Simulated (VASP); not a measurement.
# CdSe (Cadmoselite): excitons from the Bethe-Salpeter equation, part 3 of 5

What does the electron-hole attraction do to the spectrum of CdSe (Cadmoselite)? The cell is of the wurtzite type, one of the forms listed for this formula. The start is a cell from a database of measured crystal structures.

VASP 6.6.1, plane waves and PAW; the level of theory is named at each step.

So far. Step 3 (Ground state): The cell has a gap of 0.404 eV on mesh and path. Spin-orbit coupling is left out, which can shift or reorder these edges. Step 4 (Empty bands): WAVECAR now holds 256 bands for 36 electrons. Its independent-particle dielectric tensor has xx, yy, zz = 32.5, 32.5, 23.9 on this mesh, which isn't tested for convergence in mesh or bands and lacks local fields. A value this large is set by the few k points at the smallest gap, and it enters the screening of any GW step.

The database entry behind the starting cell differs from later determinations by our own check (inner coordinate of an old entry), so it need not match the best structure at ambient conditions.

## Step 5: evGW0

This step: evGW0 on LDA; plane waves and PAW (Cd_GW, Se_GW) (VASP 6.6.1).

The lowest NBANDSGW levels in G are updated for four passes while W stays fixed, so the result depends less on the starting levels. LWAVE keeps the quasiparticle levels in WAVECAR, and the W files hold the screened interaction for the next step.

The input, INCAR:

```
SYSTEM = CdSe
PREC = Accurate
ENCUT = 300
ISMEAR = 0
SIGMA = 0.01
LREAL = .FALSE.
GGA = CA
NBANDS = 256
ALGO = EVGW0
NELMGW = 4
ENCUTGW = 100
NOMEGA = 48
PRECFOCK = Fast
NBANDSGW = 32
LWAVE = .TRUE.
LCHARG = .FALSE.
```

The input, POSCAR:

```
CdSe
1.0
    4.3000000000      0.0000000000      0.0000000000
   -2.1500000000      3.7239092363      0.0000000000
    0.0000000000      0.0000000000      7.0200000000
Cd Se
2 2
Direct
    0.6666666667      0.3333333333      0.5048206220
    0.3333333333      0.6666666667      0.0048206220
    0.6666666667      0.3333333333      0.8801793780
    0.3333333333      0.6666666667      0.3801793780
```

The input, KPOINTS:

```
Automatic mesh
0
Gamma
6 6 4
0 0 0
```

Potentials, in the order of the species: Cd_GW and Se_GW (LDA family, release 64).

Launch:

```console
$ mpirun -np 8 vasp_std
```

The log of the run:

```text
[banner, memory and clock lines left out]
running    8 mpi-ranks, on    1 nodes
 distrk:  each k-point on    8 cores,    1 groups
 distr:  one band on    1 cores,    8 groups

 POSCAR found type information on POSCAR CdSe
 POSCAR found :  2 types and       4 ions
 [... a notice as in an earlier step ...]

|                                                                             |
|           W    W    AA    RRRRR   N    N  II  N    N   GGGG   !!!           |
|           W    W   A  A   R    R  NN   N  II  NN   N  G    G  !!!           |
|           W    W  A    A  R    R  N N  N  II  N N  N  G       !!!           |
|           W WW W  AAAAAA  RRRRR   N  N N  II  N  N N  G  GGG   !            |
|           WW  WW  A    A  R   R   N   NN  II  N   NN  G    G                |
|           W    W  A    A  R    R  N    N  II  N    N   GGGG   !!!           |
|                                                                             |
|     The default for ENCUTGWSOFT is different in this version of VASP.       |
|     please manually set ENCUTGWSOFT =100 in the INCAR file.                 |
|                                                                             |

 LDA part: xc-table for (Slater(with rela. corr.)+CA(PZ))
 , standard interpolation
 found WAVECAR, reading the header
 POSCAR, INCAR and KPOINTS ok, starting setup
 FFT: planning ... GRIDC
 FFT: planning ... GRID_SOFT
 FFT: planning ... GRID
 reading WAVECAR
 the WAVECAR file was read successfully
 initial charge from wavefunction
 available memory per node:     33.35 GB, setting MAXMEM to     34150

 The Fermi energy was updated, please check that it is located mid-gap
 values below the HOMO (VB) or above the LUMO (CB) will cause erroneous energies
 E-fermi :   2.1795

 calculate exact exchange contribution
 the WAVEDER file was read successfully
|                                                                             |
|           W    W    AA    RRRRR   N    N  II  N    N   GGGG   !!!           |
|           W    W   A  A   R    R  NN   N  II  NN   N  G    G  !!!           |
|           W    W  A    A  R    R  N N  N  II  N N  N  G       !!!           |
|           W WW W  AAAAAA  RRRRR   N  N N  II  N  N N  G  GGG   !            |
|           WW  WW  A    A  R   R   N   NN  II  N   NN  G    G                |
|           W    W  A    A  R    R  N    N  II  N    N   GGGG   !!!           |
|                                                                             |
|     Automatic setting of frequency mesh for GW failed. Frequency mesh       |
|     properly not suitable for determining QP energies. Consider             |
|     increasing number of kpoints.                                           |
|                                                                             |

energies w=
    0.000    0.000    0.219    0.000    0.438    0.000    0.654    0.000
    0.868    0.000    1.079    0.000    1.287    0.000    1.490    0.000
    1.690    0.000    1.886    0.000    2.078    0.000    2.267    0.000
    2.454    0.000    2.638    0.000    2.821    0.000    3.004    0.000
    3.186    0.000    3.368    0.000    3.553    0.000    3.739    0.000
    3.929    0.000    4.124    0.000    4.324    0.000    4.532    0.000
    4.748    0.000    4.975    0.000    5.214    0.000    5.469    0.000
    5.742    0.000    6.036    0.000    6.356    0.000    6.709    0.000
    7.099    0.000    7.537    0.000    8.033    0.000    8.603    0.000
    9.266    0.000   10.052    0.000   10.997    0.000   12.160    0.000
   13.630    0.000   15.544    0.000   18.141    0.000   21.859    0.000
   27.615    0.000   37.676    0.000   59.644    0.000  144.509    0.000
 responsefunction array rank=     272
 LDA part: xc-table for (Slater(with rela. corr.)+CA(PZ))
 , standard interpolation

 min. memory requirement per mpi rank    416.7 MB, per node   3333.5 MB

 allocating   6 responsefunctions rank=   272
 shmem allocating  48 responsefunctions rank=   272
 response function shared by NCSHMEM nodes    1
 Doing            6  frequencies on each core in blocks of           48
NQ=   1    0.0000    0.0000    0.0000,
|.........|.........|.........|.........|.........|.........|.........|.........
 performed       1577000 updates of chi_q(r,r)
 total number of BLAS operations        795.25 Gflops
NQ=   2    0.1667   -0.0000    0.0000,
|.........|.........|.........|.........|.........|.........|.........|.........
 performed       4285000 updates of chi_q(r,r)
 total number of BLAS operations       2305.34 Gflops
NQ=   3    0.3333   -0.0000    0.0000,
|.........|.........|.........|.........|.........|.........|.........|.........
 performed       6993000 updates of chi_q(r,r)
 total number of BLAS operations       3703.20 Gflops
NQ=   4    0.5000   -0.0000    0.0000,
|.........|.........|.........|.........|.........|.........|.........|.........
 performed       9111000 updates of chi_q(r,r)
 total number of BLAS operations       4695.75 Gflops
NQ=   5    0.1667    0.1667    0.0000,
|.........|.........|.........|.........|.........|.........|.........|.........
 performed      11917000 updates of chi_q(r,r)
 total number of BLAS operations       6248.82 Gflops
NQ=   6    0.3333    0.1667    0.0000,
|.........|.........|.........|.........|.........|.........|.........|.........
 performed      15116000 updates of chi_q(r,r)
 total number of BLAS operations       7835.99 Gflops
NQ=   7    0.3333    0.3333    0.0000,
|.........|.........|.........|.........|.........|.........|.........|.........
 performed      16972000 updates of chi_q(r,r)
 total number of BLAS operations       8734.71 Gflops
NQ=   8    0.0000    0.0000    0.2500,
|.........|.........|.........|.........|.........|.........|.........|.........
 performed      18664000 updates of chi_q(r,r)
 total number of BLAS operations       9714.51 Gflops
NQ=   9    0.1667   -0.0000    0.2500,
|.........|.........|.........|.........|.........|.........|.........|.........
 performed      21667000 updates of chi_q(r,r)
 total number of BLAS operations      11338.67 Gflops
NQ=  10    0.3333   -0.0000    0.2500,
|.........|.........|.........|.........|.........|.........|.........|.........
 performed      24670000 updates of chi_q(r,r)
 total number of BLAS operations      12937.95 Gflops
NQ=  11    0.5000   -0.0000    0.2500,
|.........|.........|.........|.........|.........|.........|.........|.........
 performed      27083000 updates of chi_q(r,r)
 total number of BLAS operations      14125.44 Gflops
NQ=  12    0.1667    0.1667    0.2500,
|.........|.........|.........|.........|.........|.........|.........|.........
 performed      30282000 updates of chi_q(r,r)
[...]
performed      18664000 updates of chi_q(r,r)
 total number of BLAS operations       9714.51 Gflops
NQ=   9    0.1667   -0.0000    0.2500,
|.........|.........|.........|.........|.........|.........|.........|.........
 performed      21667000 updates of chi_q(r,r)
 total number of BLAS operations      11338.67 Gflops
NQ=  10    0.3333   -0.0000    0.2500,
|.........|.........|.........|.........|.........|.........|.........|.........
 performed      24670000 updates of chi_q(r,r)
 total number of BLAS operations      12937.95 Gflops
NQ=  11    0.5000   -0.0000    0.2500,
|.........|.........|.........|.........|.........|.........|.........|.........
 performed      27083000 updates of chi_q(r,r)
 total number of BLAS operations      14125.44 Gflops
NQ=  12    0.1667    0.1667    0.2500,
|.........|.........|.........|.........|.........|.........|.........|.........
 performed      30282000 updates of chi_q(r,r)
 total number of BLAS operations      15855.93 Gflops
NQ=  13    0.3333    0.1667    0.2500,
|.........|.........|.........|.........|.........|.........|.........|.........
 performed      33875000 updates of chi_q(r,r)
 total number of BLAS operations      17681.33 Gflops
NQ=  14    0.3333    0.3333    0.2500,
|.........|.........|.........|.........|.........|.........|.........|.........
 performed      35895000 updates of chi_q(r,r)
 total number of BLAS operations      18635.67 Gflops
NQ=  15    0.0000    0.0000    0.5000,
|.........|.........|.........|.........|.........|.........|.........|.........
 performed      37472000 updates of chi_q(r,r)
 total number of BLAS operations      19515.43 Gflops
NQ=  16    0.1667   -0.0000    0.5000,
|.........|.........|.........|.........|.........|.........|.........|.........
 performed      40180000 updates of chi_q(r,r)
 total number of BLAS operations      20935.39 Gflops
NQ=  17    0.3333   -0.0000    0.5000,
|.........|.........|.........|.........|.........|.........|.........|.........
 performed      42888000 updates of chi_q(r,r)
 total number of BLAS operations      22422.68 Gflops
NQ=  18    0.5000   -0.0000    0.5000,
|.........|.........|.........|.........|.........|.........|.........|.........
 performed      45006000 updates of chi_q(r,r)
 total number of BLAS operations      23465.07 Gflops
NQ=  19    0.1667    0.1667    0.5000,
|.........|.........|.........|.........|.........|.........|.........|.........
 performed      47812000 updates of chi_q(r,r)
 total number of BLAS operations      24959.64 Gflops
NQ=  20    0.3333    0.1667    0.5000,
|.........|.........|.........|.........|.........|.........|.........|.........
 performed      51011000 updates of chi_q(r,r)
 total number of BLAS operations      26559.58 Gflops
NQ=  21    0.3333    0.3333    0.5000,
|.........|.........|.........|.........|.........|.........|.........|.........
 performed      52867000 updates of chi_q(r,r)
 total number of BLAS operations      27458.31 Gflops
 resolving degeneracies of screened two electron integrals

 calculate QP shifts <psi_nk| G(iteration)W_0 |psi_nk>: iteration 3
 allocating   6 responsefunctions rank=   272
 shmem allocating  48 responsefunctions rank=   272
 response function shared by NCSHMEM nodes    1
 Doing            6  frequencies on each core in blocks of           48
NQ=   1    0.0000    0.0000    0.0000,
|.........|.........|.........|.........|.........|.........|.........|.........
 performed       1577000 updates of chi_q(r,r)
 total number of BLAS operations        795.25 Gflops
NQ=   2    0.1667   -0.0000    0.0000,
|.........|.........|.........|.........|.........|.........|.........|.........
 performed       4285000 updates of chi_q(r,r)
 total number of BLAS operations       2305.34 Gflops
NQ=   3    0.3333   -0.0000    0.0000,
|.........|.........|.........|.........|.........|.........|.........|.........
 performed       6993000 updates of chi_q(r,r)
 total number of BLAS operations       3703.20 Gflops
NQ=   4    0.5000   -0.0000    0.0000,
|.........|.........|.........|.........|.........|.........|.........|.........
 performed       9111000 updates of chi_q(r,r)
 total number of BLAS operations       4695.75 Gflops
NQ=   5    0.1667    0.1667    0.0000,
|.........|.........|.........|.........|.........|.........|.........|.........
 performed      11917000 updates of chi_q(r,r)
 total number of BLAS operations       6248.82 Gflops
NQ=   6    0.3333    0.1667    0.0000,
|.........|.........|.........|.........|.........|.........|.........|.........
 performed      15116000 updates of chi_q(r,r)
 total number of BLAS operations       7835.99 Gflops
NQ=   7    0.3333    0.3333    0.0000,
|.........|.........|.........|.........|.........|.........|.........|.........
 performed      16972000 updates of chi_q(r,r)
 total number of BLAS operations       8734.71 Gflops
NQ=   8    0.0000    0.0000    0.2500,
|.........|.........|.........|.........|.........|.........|.........|.........
 performed      18664000 updates of chi_q(r,r)
 total number of BLAS operations       9714.51 Gflops
NQ=   9    0.1667   -0.0000    0.2500,
|.........|.........|.........|.........|.........|.........|.........|.........
 performed      21667000 updates of chi_q(r,r)
 total number of BLAS operations      11338.67 Gflops
NQ=  10    0.3333   -0.0000    0.2500,
|.........|.........|.........|.........|.........|.........|.........|.........
 performed      24670000 updates of chi_q(r,r)
 total number of BLAS operations      12937.95 Gflops
NQ=  11    0.5000   -0.0000    0.2500,
|.........|.........|.........|.........|.........|.........|.........|.........
 performed      27083000 updates of chi_q(r,r)
 total number of BLAS operations      14125.44 Gflops
NQ=  12    0.1667    0.1667    0.2500,
|.........|.........|.........|.........|.........|.........|.........|.........
 performed      30282000 updates of chi_q(r,r)
 total number of BLAS operations      15855.93 Gflops
NQ=  13    0.3333    0.1667    0.2500,
|.........|.........|.........|.........|.........|.........|.........|.........
 performed      33875000 updates of chi_q(r,r)
 total number of BLAS operations      17681.33 Gflops
NQ=  14    0.3333    0.3333    0.2500,
|.........|.........|.........|.........|.........|.........|.........|.........
 performed      35895000 updates of chi_q(r,r)
 total number of BLAS operations      18635.67 Gflops
NQ=  15    0.0000    0.0000    0.5000,
|.........|.........|.........|.........|.........|.........|.........|.........
 performed      37472000 updates of chi_q(r,r)
 total number of BLAS operations      19515.43 Gflops
NQ=  16    0.1667   -0.0000    0.5000,
|.........|.........|.........|.........|.........|.........|.........|.........
 performed      40180000 updates of chi_q(r,r)
 total number of BLAS operations      20935.39 Gflops
NQ=  17    0.3333   -0.0000    0.5000,
|.........|.........|.........|.........|.........|.........|.........|.........
 performed      42888000 updates of chi_q(r,r)
 total number of BLAS operations      22422.68 Gflops
NQ=  18    0.5000   -0.0000    0.5000,
|.........|.........|.........|.........|.........|.........|.........|.........
 performed      45006000 updates of chi_q(r,r)
 total number of BLAS operations      23465.07 Gflops
NQ=  19    0.1667    0.1667    0.5000,
|.........|.........|.........|.........|.........|.........|.........|.........
 performed      47812000 updates of chi_q(r,r)
 total number of BLAS operations      24959.64 Gflops
NQ=  20    0.3333    0.1667    0.5000,
|.........|.........|.........|.........|.........|.........|.........|.........
 performed      51011000 updates of chi_q(r,r)
 total number of BLAS operations      26559.58 Gflops
NQ=  21    0.3333    0.3333    0.5000,
|.........|.........|.........|.........|.........|.........|.........|.........
 performed      52867000 updates of chi_q(r,r)
 total number of BLAS operations      27458.31 Gflops
 resolving degeneracies of screened two electron integrals

 calculate QP shifts <psi_nk| G(iteration)W_0 |psi_nk>: iteration 4
 writing wavefunctions
 entering main loop
```

Wall time 37 min (8 MPI ranks of Intel Xeon Platinum 8488C (Sapphire Rapids), shared host); peak memory 3.4 GiB.

## Does the coarse frequency grid matter?

The log of the run of step 5 holds a warning that should have been acted on:

```text
 -----------------------------------------------------------------------------
|                                                                             |
|           W    W    AA    RRRRR   N    N  II  N    N   GGGG   !!!           |
|           W    W   A  A   R    R  NN   N  II  NN   N  G    G  !!!           |
|           W    W  A    A  R    R  N N  N  II  N N  N  G       !!!           |
|           W WW W  AAAAAA  RRRRR   N  N N  II  N  N N  G  GGG   !            |
|           WW  WW  A    A  R   R   N   NN  II  N   NN  G    G                |
|           W    W  A    A  R    R  N    N  II  N    N   GGGG   !!!           |
|                                                                             |
|     Automatic setting of frequency mesh for GW failed. Frequency mesh       |
|     properly not suitable for determining QP energies. Consider             |
|     increasing number of kpoints.                                           |
|                                                                             |
 -----------------------------------------------------------------------------
```

NOMEGA = 48 has to cover frequencies up to 145 eV, and near 10 eV its points are 0.79 eV apart. Its first step, 0.22 eV, is too large beside a starting gap of 0.40 eV. The warning suggests more k points, but the grid itself can be refined on the same mesh. A coarse grid also brings a wide broadening, because the default CSHIFT goes as OMEGAMAX/NOMEGA, and that shifts the quasiparticle levels.

The rerun takes more frequencies, sets the end of the grid's dense part (OMEGAMAX), and fixes CSHIFT so that grid and broadening can be tested one at a time. After a fresh ground state and empty bands, the GW step runs with these changes:

```diff
-NOMEGA = 48
+NOMEGA = 384
+MAXMEM = 1400
+OMEGAMAX = 30
+CSHIFT = 0.2
```

MAXMEM only caps each rank's memory. Started by `mpirun -np 32 vasp_std`, it gives these band edges in OUTCAR:

```text
 k-point   1 :       0.0000    0.0000    0.0000
  band No. old QP-enery  QP-energies   sigma(KS)   T+V_ion+V_H  V^pw_x(r,r')   Z            occupation Imag(sigma)
    ...
     18       1.5617       1.5568     -13.2979      14.8528     -15.0249       0.7271       2.0000       0.0406
     19       2.9785       2.9795      -9.6082      12.5880      -6.4460       0.7608       0.0000      -0.0633
```

The series that tests it:

| run | NOMEGA | OMEGAMAX (eV) | CSHIFT (eV) | spacing near 10 eV (eV) | grid warning | gap (eV) | wall time |
| --- | --- | --- | --- | --- | --- | --- | --- |
| first run | 48 | default | default | 0.79 | yes | 1.431 | 37 min |
| the same again | 48 | default | default | 0.79 | yes | 1.431 | 22 min |
| test | 192 | 30 | 0.4 | 0.14 | no | 1.485 | 26 min |
| test | 192 | 30 | 0.2 | 0.14 | no | 1.423 | 25 min |
| rerun | 384 | 30 | 0.2 | 0.14 | no | 1.423 | 27 min |
| test | 384 | 30 | 0.1 | 0.14 | no | 1.394 | 27 min |

Doubling the grid from 192 to 384 points moves the gap by 1 meV, and the warning is gone. By the logs the larger grid is no finer near 10 eV, so it doesn't test the spacing there. Halving the broadening from 0.4 to 0.2 eV moves it by 62 meV, and halving it again by 29 meV. Apart from that spacing, the frequency integration is now good to about 0.06 eV. Differences are taken before rounding. The first run was on 8 MPI ranks of Intel Xeon Platinum 8488C (Sapphire Rapids), shared host. The new runs used another build of VASP 6.6.1, on 32 MPI ranks of AMD EPYC (Zen 4) in a virtual machine, shared host.

The gap goes from 1.431 to 1.423 eV. So the coarse grid happened to matter little here, which only the rerun could show. The reruns keep the bands, response cutoff and k mesh of the first, so they say nothing about convergence in those.

(Continued in part 4 of 5.)

[Lines on the potential files, build, host, timing and source positions are cut from VASP's logs without a mark.]

[Logs are printed without paths, hosts, clocks, repeated set-up lines and the standing remarks that a program may print on its own settings, such as how far it seeks lower states.]

[Hosts, paths, dates, database ids (printed as entryN), source tags and the programs' standing remarks are cut or masked in the printed files.]

[Pressures printed for these runs are not shown converged in the cutoff: they can be off by several GPa and have the wrong sign.]

[In band tables of VASP the shares of atoms and orbitals are scaled to a sum of 1 inside the atoms' spheres.]
